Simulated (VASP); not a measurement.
Input of a VASP 6.6.1 run:

File INCAR:

```
SYSTEM = Ba4Nb
PREC     = Accurate       ! precision mode
ENCUT    = 500            ! plane-wave cutoff, eV
EDIFF    = 1E-7           ! SCF threshold, eV
ISMEAR   = 0              ! smearing method
SIGMA    = 0.2            ! smearing width, eV
LREAL    = .FALSE.        ! projectors in reciprocal space
LASPH    = .TRUE.         ! aspherical terms in the spheres
NELM     = 120            ! most SCF steps
ALGO     = Normal         ! electronic algorithm
ISIF     = 3              ! what is computed and relaxed
LWAVE    = .FALSE.        ! write WAVECAR
LCHARG   = .FALSE.        ! write CHGCAR
GGA      = PE             ! functional
IBRION   = 2              ! ionic algorithm
NSW      = 36             ! ionic steps
EDIFFG   = -0.08          ! ionic threshold
GGA_COMPAT= .FALSE.      
NELMIN   = 4
```

The input KPOINTS:

```
regular mesh
0
G
  3 3 3
  0 0 0
```

File POSCAR:

```
Ba4Nb
1.0
    5.7953998400      0.0000000000      0.0000000000
    0.0000000000      5.7953998400      0.0000000000
    0.0000000000      0.0000000000      5.7953998400
Ba Nb
4 1
Direct
    0.0000000000      0.5000000000      0.5000000000
    0.5000000000      0.0000000000      0.5000000000
    0.5000000000      0.5000000000      0.0000000000
    0.5000000000      0.5000000000      0.5000000000
    0.0000000000      0.0000000000      0.0000000000
```

Potentials or basis: VASP PAW PBE potentials, release 64 (Ba_sv, Nb_sv).

Command:

```sh
$ cat potpaw_PBE.64/Ba_sv/POTCAR potpaw_PBE.64/Nb_sv/POTCAR > POTCAR
$ mpirun -np 1 vasp_std > vasp.out
```

(1) Predict the space group after relaxing (to 0.1 Å).

(2) What does it give for the relaxed volume?

(3) Estimate the relaxed cell.

Results:

(1) Pm-3m (No. 221).

(2) 50.17 Å³/atom.

(3) a = 6.307 Å, b = 6.307 Å, c = 6.307 Å, α = 90.00°, β = 90.00°, γ = 90.00°.

Caveat: the k points lie up to 0.33 Å⁻¹ apart in the final cell, too coarse for converged energies and pressures of a metal; the volume moved by over 15 % at a fixed basis, so the end points are rough; the highest band isn't always empty, so the run may have too few bands.

Run time: the PBE cell relaxation behind this (5 atoms in its input) took 3.1 min on one MPI rank of Intel Xeon 8481C. The host was shared with other jobs.

Checking the settings:

The output of the VASP run above holds a warning:

```
Your highest band is occupied at some k-points! Unless you are
performing a calculation for an insulator or semiconductor, without
unoccupied bands, you have included TOO FEW BANDS!! Please increase
the parameter NBANDS in file INCAR to ensure that the highest band
is unoccupied at all k-points. It is always recommended to include
a few unoccupied bands to accelerate the convergence of
molecular-dynamics runs (even for insulators or semiconductors),
since the presence of unoccupied bands improves wavefunction
prediction and helps to suppress 'band-crossings'.
```

With 31 bands the highest one wasn't always empty. A run without an empty band can't tell whether further states should be occupied, and if they should, its results are off.

The run was repeated with this line in the INCAR, and nothing else changed:

```
NBANDS = 44
```

The warning no longer appears.

|  | first run | second run |
| --- | --- | --- |
| relaxed volume per atom (Å³) | 50.17 | 50.17 |
| relaxed length of the first cell vector (Å) | 6.307 | 6.307 |

Here the values hardly move, which could only be known by checking.

Both runs used VASP 6.6.1, the later one in a build with local bug fixes. The second took 92 s on one core of an Intel Xeon 6975P-C, on a shared host.
